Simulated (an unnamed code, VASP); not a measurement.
# SnTeSe: VASP beside the unnamed code

Aim: how closely do two programs agree when they are given the same cell, functional and k mesh? The cell is taken from a series of runs on this material, whose earlier steps may have relaxed, scaled, displaced or heated it; both programs get it as it stands.

Method: plane waves, with VASP 6.6.1 beside it; PBE, in the unnamed code.

### Step 1. The structure

The cell holds 3 atoms: 1 Sn, 1 Se and 1 Te. Its edges and angles: a = 4.033 Å, b = 4.033 Å, c = 30.000 Å, α = 90.0°, β = 90.0°, γ = 120.0°. Vacuum lies along c.

### Step 2. VASP: zone-centre phonons, PBE

Second derivatives magnify differences that forces hide, and they need a tight electronic threshold.

Lines of VASP's logs that name or quote its potential files are left out.

Input file INCAR:

```
SYSTEM = SnTeSe
PREC = Accurate
ENCUT = 500
EDIFF = 1E-08
NELM = 120
ISMEAR = 1
SIGMA = 0.2
LREAL = .FALSE.
ALGO = Normal
GGA = PE
NBANDS = 19
LORBIT = 11
LWAVE = .FALSE.
LCHARG = .FALSE.
ISIF = 2
LDIPOL = .TRUE.
IDIPOL = 3
DIPOL = 0.5 0.5 0.332
LVHAR = .TRUE.
IBRION = 8
LASPH = .TRUE.
GGA_COMPAT = .FALSE.
NELMDL = -8
KPAR = 2
```

Input file POSCAR:

```
SnTeSe
1.0
    4.0325384015      0.0000000000      0.0000000000
   -2.0162692007      3.4922806974      0.0000000000
    0.0000000000      0.0000000000     30.0000000000
Sn Se Te
1 1 1
Direct
    0.0000000000      0.0000000000      0.3351482658
    0.3333333333      0.6666666667      0.3868761186
    0.6666666667      0.3333333333      0.2746422821
```

Input file KPOINTS:

```
Automatic mesh
0
Gamma
12 12 1
0 0 0
```

PAW data sets: Sn_d, Se and Te (PBE family, release 64).

The run is started by

```bash
mpirun -np 2 vasp_std
```

Numbers of over 12 decimals in the logs are rounded to 6 here.

The log of the run:

```text
[banner, memory and clock lines left out]
running    2 mpi-ranks, on    1 nodes
 distrk:  each k-point on    1 cores,    2 groups
 distr:  one band on    1 cores,    1 groups

 POSCAR found type information on POSCAR SnSeTe
 POSCAR found :  3 types and       3 ions
 LDA part: xc-table for (Slater+PW92), standard interpolation
 POSCAR, INCAR and KPOINTS ok, starting setup
 FFT: planning ... GRIDC
 FFT: planning ... GRID_SOFT
 FFT: planning ... GRID
 WAVECAR not read
 entering main loop
       N       E                     dE             d eps       ncg     rms          rms(c)
DAV:   1     0.167024071005E+03    0.16702E+03   -0.99773E+03   874   0.968E+02
DAV:   2     0.712002630861E+01   -0.15990E+03   -0.15691E+03   984   0.210E+02
DAV:   3    -0.106703564582E+02   -0.17790E+02   -0.17722E+02   931   0.812E+01
DAV:   4    -0.111919042472E+02   -0.52155E+00   -0.52056E+00  1030   0.169E+01
DAV:   5    -0.112031390663E+02   -0.11235E-01   -0.11234E-01  1081   0.227E+00
DAV:   6    -0.112032609756E+02   -0.12191E-03   -0.12191E-03  1082   0.211E-01
DAV:   7    -0.112032659890E+02   -0.50134E-05   -0.50131E-05  1111   0.371E-02
DAV:   8    -0.112032660745E+02   -0.85476E-07   -0.85066E-07  1058   0.474E-03    0.562E+00
DAV:   9    -0.110178185311E+02    0.18545E+00   -0.64624E-01   952   0.635E+00    0.342E+00
DAV:  10    -0.110194445350E+02   -0.16260E-02   -0.38228E-01   806   0.344E+00    0.957E-01
DAV:  11    -0.110076615312E+02    0.11783E-01   -0.13563E-01   870   0.171E+00    0.334E-01
DAV:  12    -0.110065187503E+02    0.11428E-02   -0.74638E-03   856   0.678E-01    0.216E-01
DAV:  13    -0.110065781364E+02   -0.59386E-04   -0.28358E-03   889   0.232E-01    0.931E-02
DAV:  14    -0.110065412209E+02    0.36915E-04   -0.10728E-03   928   0.158E-01    0.372E-02
[...]
DAV:  24    -0.110067526525E+02   -0.16580E-05   -0.21067E-08   818   0.558E-04    0.433E-04
DAV:  25    -0.110067538955E+02   -0.12430E-05   -0.24546E-08   751   0.593E-04    0.345E-04
DAV:  26    -0.110067541769E+02   -0.28138E-06   -0.18447E-10   779   0.195E-04    0.142E-04
DAV:  27    -0.110067545942E+02   -0.41732E-06   -0.20072E-09   644   0.151E-04    0.949E-05
DAV:  28    -0.110067547700E+02   -0.17575E-06   -0.21296E-10   798   0.122E-04    0.827E-05
DAV:  29    -0.110067548163E+02   -0.46265E-07    0.10431E-09   780   0.635E-05    0.387E-05
DAV:  30    -0.110067548423E+02   -0.25997E-07    0.11446E-09   736   0.459E-05    0.278E-05
DAV:  31    -0.110067548461E+02   -0.38199E-08    0.13068E-09   651   0.223E-05
   1 F= -.11006755E+02 E0= -.11006344E+02  d E =-.123354E-02
 Linear response reoptimize wavefunctions to high precision
DAV:   1    -0.110067548487E+02   -0.26030E-08    0.13091E-09   732   0.185E-05
DAV:   2    -0.110067548487E+02    0.12733E-10    0.13230E-09   550   0.661E-06
DAV:   3    -0.110067548487E+02    0.36380E-11    0.13121E-09   490   0.332E-06
 Linear response DOF=           6
 Linear response progress:
  Degree of freedom:   1/  6
       N       E                     dE             d eps       ncg     rms          rms(c)
RMM:   1    -0.210086053412E+00   -0.21009E+00    0.61149E-01  3328   0.125E+01
RMM:   2    -0.215490013139E+00   -0.54040E-02   -0.14465E-02  5102   0.864E-01    0.785E-02
RMM:   3    -0.215397327843E+00    0.92685E-04   -0.12230E-03  5560   0.241E-01    0.411E-02
RMM:   4    -0.215180922991E+00    0.21640E-03   -0.12427E-04  5732   0.782E-02    0.200E-02
RMM:   5    -0.215064615443E+00    0.11631E-03   -0.21297E-05  5542   0.329E-02    0.523E-03
RMM:   6    -0.215064508282E+00    0.10716E-06   -0.27052E-06  6232   0.125E-02    0.268E-03
RMM:   7    -0.215072698751E+00   -0.81905E-05   -0.43681E-07  6039   0.488E-03    0.253E-04
RMM:   8    -0.215072793684E+00   -0.94934E-07   -0.12768E-07  6371   0.197E-03    0.254E-04
RMM:   9    -0.215074352781E+00   -0.15591E-05   -0.68709E-08  6085   0.865E-04    0.389E-05
RMM:  10    -0.215074414474E+00   -0.61693E-07   -0.28837E-08  6536   0.395E-04    0.148E-05
RMM:  11    -0.215074368114E+00    0.46360E-07   -0.15986E-08  6322   0.191E-04    0.112E-05
RMM:  12    -0.215074347783E+00    0.20331E-07   -0.51292E-09  6377   0.995E-05    0.559E-06
[...]
RMM:   3    -0.238437822235E+00    0.23211E-01   -0.38125E-02  1523   0.726E-01    0.401E-01
RMM:   4    -0.229570738950E+00    0.88671E-02   -0.47714E-03  1437   0.327E-01    0.944E-02
RMM:   5    -0.228727258667E+00    0.84348E-03   -0.20556E-03  1559   0.181E-01    0.528E-02
RMM:   6    -0.228705784188E+00    0.21474E-04   -0.15380E-04  1562   0.586E-02    0.449E-02
RMM:   7    -0.228608059511E+00    0.97725E-04   -0.12178E-04  1414   0.473E-02    0.205E-02
RMM:   8    -0.228614823429E+00   -0.67639E-05   -0.18245E-05  1595   0.192E-02    0.705E-03
RMM:   9    -0.228653235106E+00   -0.38412E-04   -0.63545E-06  1434   0.101E-02    0.337E-03
RMM:  10    -0.228677755781E+00   -0.24521E-04   -0.62446E-06  1425   0.760E-03    0.152E-03
RMM:  11    -0.228687245612E+00   -0.94898E-05   -0.37545E-06  1466   0.514E-03    0.145E-03
RMM:  12    -0.228691879709E+00   -0.46341E-05   -0.19625E-06  1544   0.264E-03    0.594E-04
RMM:  13    -0.228693420083E+00   -0.15404E-05   -0.13771E-06  1433   0.204E-03    0.267E-04
RMM:  14    -0.228693031640E+00    0.38844E-06   -0.96763E-07  1578   0.110E-03    0.275E-04
[...]
RMM:   9    -0.802756731044E-01   -0.13601E-07    0.13048E-07  6279   0.163E-04    0.330E-05
RMM:  10    -0.802755774945E-01    0.95610E-07   -0.19554E-08  5776   0.674E-05    0.907E-06
RMM:  11    -0.802755919095E-01   -0.14415E-07   -0.23703E-08  6112   0.229E-05    0.560E-06
RMM:  12    -0.802756315510E-01   -0.39641E-07    0.58657E-09  5685   0.111E-05    0.218E-06
RMM:  13    -0.802756330045E-01   -0.14535E-08    0.25795E-09  5654   0.425E-06    0.796E-07
 first order change of Fermi-energy   0.55773E-04
 force on displaced ion       2 direction 1 :  -2.084  -0.001  -0.000
 Linear response progress:
  Degree of freedom:   4/  6
       N       E                     dE             d eps       ncg     rms          rms(c)
RMM:   1    -0.117478957047E+00   -0.11748E+00    0.50678E-02  1613   0.162E+00
RMM:   2    -0.106036371448E+00    0.11443E-01   -0.83506E-03  1417   0.430E-01    0.177E-01
RMM:   3    -0.104567998508E+00    0.14684E-02   -0.44810E-03  1368   0.245E-01    0.136E-01
RMM:   4    -0.103367825063E+00    0.12002E-02   -0.51691E-04  1294   0.110E-01    0.401E-02
RMM:   5    -0.103386953866E+00   -0.19129E-04   -0.12126E-04  1333   0.463E-02    0.197E-02
RMM:   6    -0.103491601984E+00   -0.10465E-03   -0.10086E-05  1475   0.161E-02    0.106E-02
RMM:   7    -0.103591844312E+00   -0.10024E-03   -0.92404E-06  1436   0.111E-02    0.233E-03
RMM:   8    -0.103599919481E+00   -0.80752E-05   -0.88332E-07  1473   0.336E-03    0.179E-03
RMM:   9    -0.103652227770E+00   -0.52308E-04   -0.18420E-06  1368   0.376E-03    0.116E-03
RMM:  10    -0.103665621221E+00   -0.13393E-04   -0.65170E-07  1377   0.176E-03    0.492E-04
RMM:  11    -0.103679797002E+00   -0.14176E-04   -0.87070E-07  1309   0.191E-03    0.348E-04
RMM:  12    -0.103679430637E+00    0.36637E-06   -0.49015E-08  1513   0.660E-04    0.178E-04
RMM:  13    -0.103679950962E+00   -0.52033E-06   -0.28408E-07  1367   0.893E-04    0.114E-04
RMM:  14    -0.103679143338E+00    0.80762E-06    0.86821E-08  1554   0.215E-04    0.620E-05
[...]
RMM:  18    -0.103676503109E+00    0.83951E-07    0.38618E-09  1486   0.378E-05    0.679E-06
RMM:  19    -0.103676476210E+00    0.26899E-07   -0.34049E-08  1453   0.203E-05    0.383E-06
RMM:  20    -0.103676546389E+00   -0.70179E-07    0.13401E-08  1349   0.121E-05    0.152E-06
RMM:  21    -0.103676633106E+00   -0.86717E-07   -0.43866E-09  1337   0.846E-06    0.153E-06
RMM:  22    -0.103676715619E+00   -0.82512E-07   -0.89064E-09  1356   0.580E-06    0.897E-07
RMM:  23    -0.103676777428E+00   -0.61809E-07   -0.64344E-09  1245   0.474E-06    0.889E-07
RMM:  24    -0.103676788330E+00   -0.10902E-07   -0.80977E-09   987   0.403E-06    0.375E-07
RMM:  25    -0.103676791269E+00   -0.29395E-08   -0.69870E-09   797   0.332E-06    0.656E-08
 first order change of Fermi-energy  -0.52330E+00
 force on displaced ion       2 direction 3 :   0.000   0.000  -8.214
 Linear response progress:
  Degree of freedom:   5/  6
       N       E                     dE             d eps       ncg     rms          rms(c)
RMM:   1    -0.439778305947E-01   -0.43978E-01    0.31902E-02  6338   0.888E-01
RMM:   2    -0.437285242609E-01    0.24931E-03   -0.20584E-03  4986   0.234E-01    0.610E-02
RMM:   3    -0.438485534921E-01   -0.12003E-03   -0.14457E-04  5468   0.694E-02    0.415E-02
RMM:   4    -0.439734257429E-01   -0.12487E-03   -0.18913E-05  5575   0.278E-02    0.135E-02
RMM:   5    -0.440299114236E-01   -0.56486E-04   -0.22424E-06  5786   0.105E-02    0.294E-03
RMM:   6    -0.440313472534E-01   -0.14358E-05   -0.43157E-07  5618   0.374E-03    0.475E-04
RMM:   7    -0.440327817630E-01   -0.14345E-05   -0.10617E-07  5906   0.101E-03    0.230E-04
RMM:   8    -0.440334453684E-01   -0.66361E-06   -0.91404E-08  5760   0.368E-04    0.533E-05
RMM:   9    -0.440335212505E-01   -0.75882E-07    0.13948E-07  6246   0.118E-04    0.277E-05
RMM:  10    -0.440335006446E-01    0.20606E-07    0.19764E-08  5892   0.436E-05    0.110E-05
RMM:  11    -0.440335066025E-01   -0.59579E-08   -0.24028E-08  5468   0.234E-05    0.357E-06
 first order change of Fermi-energy  -0.34017E-04
 force on displaced ion       3 direction 1 :  -1.811  -0.000   0.000
 Linear response progress:
  Degree of freedom:   6/  6
       N       E                     dE             d eps       ncg     rms          rms(c)
RMM:   1    -0.801041822087E-01   -0.80104E-01    0.40678E-02  1618   0.135E+00
RMM:   2    -0.707037132076E-01    0.94005E-02   -0.78848E-03  1443   0.421E-01    0.187E-01
RMM:   3    -0.699891099358E-01    0.71460E-03   -0.52853E-03  1420   0.270E-01    0.155E-01
RMM:   4    -0.683488259962E-01    0.16403E-02   -0.61958E-04  1297   0.113E-01    0.574E-02
RMM:   5    -0.683643286067E-01   -0.15503E-04   -0.13688E-04  1394   0.511E-02    0.240E-02
RMM:   6    -0.684307509841E-01   -0.66422E-04   -0.11237E-05  1477   0.172E-02    0.133E-02
RMM:   7    -0.685293508597E-01   -0.98600E-04   -0.60269E-06  1336   0.105E-02    0.245E-03
RMM:   8    -0.685443067387E-01   -0.14956E-04   -0.12080E-06  1510   0.440E-03    0.166E-03
RMM:   9    -0.685922626022E-01   -0.47956E-04   -0.13900E-06  1355   0.344E-03    0.832E-04
RMM:  10    -0.686081169435E-01   -0.15854E-04   -0.49737E-07  1410   0.165E-03    0.576E-04
RMM:  11    -0.686222049164E-01   -0.14088E-04   -0.88322E-07  1316   0.200E-03    0.259E-04
RMM:  12    -0.686227958872E-01   -0.59097E-06    0.20198E-08  1500   0.624E-04    0.198E-04
RMM:  13    -0.686231698950E-01   -0.37401E-06    0.32739E-07  1347   0.866E-04    0.800E-05
RMM:  14    -0.686224464501E-01    0.72344E-06   -0.59024E-07  1530   0.319E-04    0.577E-05
[...]
RMM:  18    -0.686199159620E-01    0.11040E-06   -0.40802E-08  1477   0.368E-05    0.595E-06
RMM:  19    -0.686198112461E-01    0.10472E-06   -0.84439E-09  1463   0.244E-05    0.243E-06
RMM:  20    -0.686198596398E-01   -0.48394E-07   -0.32311E-09  1511   0.864E-06    0.127E-06
RMM:  21    -0.686199446306E-01   -0.84991E-07    0.33029E-09  1333   0.813E-06    0.129E-06
RMM:  22    -0.686199853684E-01   -0.40738E-07   -0.52112E-09  1312   0.322E-06    0.841E-07
RMM:  23    -0.686200633885E-01   -0.78020E-07    0.19524E-10  1282   0.369E-06    0.341E-07
RMM:  24    -0.686200776400E-01   -0.14251E-07   -0.50863E-11   866   0.178E-06    0.163E-07
RMM:  25    -0.686200863339E-01   -0.86939E-08   -0.90347E-10   919   0.171E-06    0.104E-07
 first order change of Fermi-energy  -0.13029E+01
 force on displaced ion       3 direction 3 :   0.000  -0.000  -6.146
 Linear response finished
```

OUTCAR, selected parts (step 2):

```text
ion  position               nearest neighbor table
   1  0.000  0.000  0.335-   2 2.80   2 2.80   2 2.80   3 2.95   3 2.95   3 2.95
   2  0.333  0.667  0.387-   1 2.80   1 2.80   1 2.80
   3  0.667  0.333  0.275-   1 2.95   1 2.95   1 2.95

  LATTYP: Found a hexagonal cell.
 ALAT       =     4.0325384015
 C/A-ratio  =     7.4394827806

 Subroutine GETGRP returns: Found  6 space group operations
 (whereof  6 operations were pure point group operations)

The static configuration has the point symmetry C_3v.

 Found     19 irreducible k-points:

   k-points           NKPTS =     19   k-points in BZ     NKDIM =     19   number of bands    NBANDS=     19

   dimension x,y,z NGX =    30 NGY =   30 NGZ =  224
   dimension x,y,z NGXF=    60 NGYF=   60 NGZF=  448

   ENCUT  =  500.0 eV  36.75 Ry    6.06 a.u.   7.35  7.35 54.70*2*pi/ulx,y,z

   NELECT =      26.0000    total number of electrons

 k-points in reciprocal lattice and weights: Automatic mesh
   0.00000000  0.00000000  0.00000000       0.007
   0.08333333  0.00000000  0.00000000       0.042
   0.16666667  0.00000000  0.00000000       0.042
   0.25000000  0.00000000  0.00000000       0.042
   0.33333333  0.00000000  0.00000000       0.042
   0.41666667  0.00000000  0.00000000       0.042
   0.50000000  0.00000000  0.00000000       0.021
   0.08333333  0.08333333  0.00000000       0.042
   0.16666667  0.08333333  0.00000000       0.083
[...]
0.33333333  0.25000000  0.00000000       0.083
   0.33333333  0.33333333  0.00000000       0.014

 dipolmoment           0.000000      0.000000      0.029131 electrons x Angstroem

 average (electrostatic) potential at core
       1-110.3705       2 -61.1471       3 -97.0333

  Total       -0.4673889     -0.4673889      0.0277742     -0.0000000     -0.0000000      0.0000000
  in kB       -1.7724746     -1.7724746      0.1053280     -0.0000000     -0.0000000      0.0000000
  external PRESSURE =      -1.1465404 kB  Pullay stress =       0.0000000 kB

  energy-cutoff  :      500.00
  volume of cell :      422.48
      direct lattice vectors                 reciprocal lattice vectors
     4.032538402  0.000000000  0.000000000     0.247982759  0.143172913  0.000000000
    -2.016269201  3.492280697  0.000000000     0.000000000  0.286345826  0.000000000
     0.000000000  0.000000000 30.000000000     0.000000000  0.000000000  0.033333333

 POSITION                                       TOTAL-FORCE (eV/Angst)
 -----------------------------------------------------------------------------------
      0.00000      0.00000     10.05445         0.000000     -0.000000     -0.003749
     -0.00000      2.32819     11.60628         0.000000      0.000000      0.013608
      2.01627      1.16409      8.23927        -0.000000      0.000000     -0.009859
 -----------------------------------------------------------------------------------
    total drift:                                0.000000      0.000000     -0.000379

 Eigenvectors and eigenvalues of the dynamical matrix
 ----------------------------------------------------

   1 f  =    5.986296 THz    37.613009 2PiTHz  199.681350 cm-1    24.757321 meV
             X         Y         Z           dx          dy          dz
      0.000000  0.000000 10.054448    -0.000000   -0.000000   -0.558922
     -0.000000  2.328187 11.606284    -0.000000   -0.000000    0.806816
      2.016269  1.164094  8.239268     0.000000    0.000000    0.191452

   2 f  =    3.800267 THz    23.877781 2PiTHz  126.763258 cm-1    15.716634 meV
             X         Y         Z           dx          dy          dz
      0.000000  0.000000 10.054448    -0.000000   -0.000000    0.291964
     -0.000000  2.328187 11.606284     0.000000    0.000000    0.407574
      2.016269  1.164094  8.239268     0.000000    0.000000   -0.865240

   3 f  =    3.325417 THz    20.894208 2PiTHz  110.923955 cm-1    13.752811 meV
             X         Y         Z           dx          dy          dz
      0.000000  0.000000 10.054448     0.650515    0.337074    0.000000
     -0.000000  2.328187 11.606284    -0.576968   -0.298965   -0.000000
      2.016269  1.164094  8.239268    -0.179649   -0.093088   -0.000000

   4 f  =    3.325417 THz    20.894208 2PiTHz  110.923955 cm-1    13.752811 meV
             X         Y         Z           dx          dy          dz
      0.000000  0.000000 10.054448     0.337074   -0.650515   -0.000000
     -0.000000  2.328187 11.606284    -0.298965    0.576968   -0.000000
      2.016269  1.164094  8.239268    -0.093088    0.179649    0.000000

   5 f  =    2.300816 THz    14.456454 2PiTHz   76.746965 cm-1     9.515407 meV
             X         Y         Z           dx          dy          dz
      0.000000  0.000000 10.054448    -0.271729   -0.140801   -0.000000
     -0.000000  2.328187 11.606284    -0.515056   -0.266885    0.000000
      2.016269  1.164094  8.239268     0.670235    0.347294    0.000000

   6 f  =    2.300816 THz    14.456454 2PiTHz   76.746965 cm-1     9.515407 meV
             X         Y         Z           dx          dy          dz
      0.000000  0.000000 10.054448    -0.140801    0.271729    0.000000
     -0.000000  2.328187 11.606284    -0.266885    0.515056    0.000000
      2.016269  1.164094  8.239268     0.347294   -0.670235   -0.000000

   7 f/i=    0.015042 THz     0.094510 2PiTHz    0.501740 cm-1     0.062208 meV
             X         Y         Z           dx          dy          dz
      0.000000  0.000000 10.054448     0.364960   -0.486162   -0.000000
     -0.000000  2.328187 11.606284     0.294859   -0.392780   -0.000000
      2.016269  1.164094  8.239268     0.374554   -0.498941   -0.000000

   8 f/i=    0.015042 THz     0.094510 2PiTHz    0.501740 cm-1     0.062208 meV
             X         Y         Z           dx          dy          dz
      0.000000  0.000000 10.054448    -0.486162   -0.364960   -0.000000
     -0.000000  2.328187 11.606284    -0.392780   -0.294859   -0.000000
      2.016269  1.164094  8.239268    -0.498941   -0.374554   -0.000000

   9 f/i=    1.283775 THz     8.066193 2PiTHz   42.822108 cm-1     5.309262 meV
             X         Y         Z           dx          dy          dz
      0.000000  0.000000 10.054448    -0.000000   -0.000000    0.776120
     -0.000000  2.328187 11.606284    -0.000000   -0.000000    0.427705
      2.016269  1.164094  8.239268    -0.000000   -0.000000    0.463363

 ELASTIC MODULI CONTR FROM IONIC RELAXATION (kBar)
 Direction    XX          YY          ZZ          XY          YZ          ZX
 --------------------------------------------------------------------------------
 XX         -50.4320    -30.9378    -68.4816     -0.0000      9.9215      0.0000
 YY         -30.9378    -50.4320    -68.4816     -0.0000     -9.9215     -0.0000
 ZZ         -68.4816    -68.4816   -140.6662     -0.0000     -0.0000     -0.0000
 XY          -0.0000     -0.0000     -0.0000     -9.7471     -0.0000     19.0143
 YZ           9.9215     -9.9215     -0.0000     -0.0000    -24.2264     -0.0000
 ZX           0.0000     -0.0000     -0.0000     19.0143     -0.0000    -71.2196
 --------------------------------------------------------------------------------

 vacuum level on the upper side and lower side of the slab         2.363         1.989
```

Energies printed during the response cycles are not total energies of the cell.

### Rerun: the dipole correction in a response run

The input of VASP's phonon run in step 2 combines linear response (IBRION = 8) with the dipole correction (LDIPOL). VASP doesn't warn of that, but in this version the combination can spoil the modes that move atoms along the normal. The modes show it: a free slab can be moved in any direction at no cost, so three of them must be zero, yet only two lie within 10 cm⁻¹ of zero.

The rerun leaves the dipole correction out. Changes to INCAR:

```diff
-LDIPOL = .TRUE.
-IDIPOL = 3
-DIPOL = 0.5 0.5 0.332
-LVHAR = .TRUE.
-KPAR = 2
+KPAR = 8
```

KPAR shares the k points among the ranks. The runs of the test:

| run | LDIPOL |
| --- | --- |
| first run | on |
| rerun | off |
| finite displacements | on |

The modes in cm⁻¹, with imaginary ones negative and each column sorted, so that a row need not be the same vibration throughout:

| no. | first run | rerun | finite displacements |
| --- | --- | --- | --- |
| 1 | -42.8 | -0.5 | -0.4 |
| 2 | -0.5 | -0.5 | -0.4 |
| 3 | -0.5 | -0.1 | -0.1 |
| 4 | 76.7 | 76.8 | 76.8 |
| 5 | 76.7 | 76.8 | 76.8 |
| 6 | 110.9 | 110.9 | 111.1 |
| 7 | 110.9 | 110.9 | 111.1 |
| 8 | 126.8 | 130.9 | 130.9 |
| 9 | 199.7 | 205.1 | 205.3 |

Finite displacements (IBRION = 6) are an independent check, and do work with the dipole correction. Row by row, the rerun and that check differ by at most 0.2 cm⁻¹. The first run was on 2 MPI ranks of Intel Xeon Platinum 8488C (Sapphire Rapids), shared host. The new runs used another build of VASP 6.6.1, on 8 MPI ranks of AMD EPYC (Zen 3) in a virtual machine, shared host.

Row by row, the first run and the rerun differ most at no. 1 (-42.8 against -0.5 cm⁻¹) and no. 9 (199.7 against 205.1 cm⁻¹). The new values replace the first ones. The other numbers above are still those of the first settings.

(Part 1 of 2 ends here.)

[Lines on the potential files, build, host, timing and source positions are cut from VASP's logs without a mark.]

[Logs are printed without paths, hosts, clocks, repeated set-up lines and the standing remarks that a program may print on its own settings, such as how far it seeks lower states.]

[Hosts, paths, dates, database ids (printed as entryN), source tags and the programs' standing remarks are cut or masked in the printed files.]

[VASP runs that did not converge can be left out without a line of their own.]
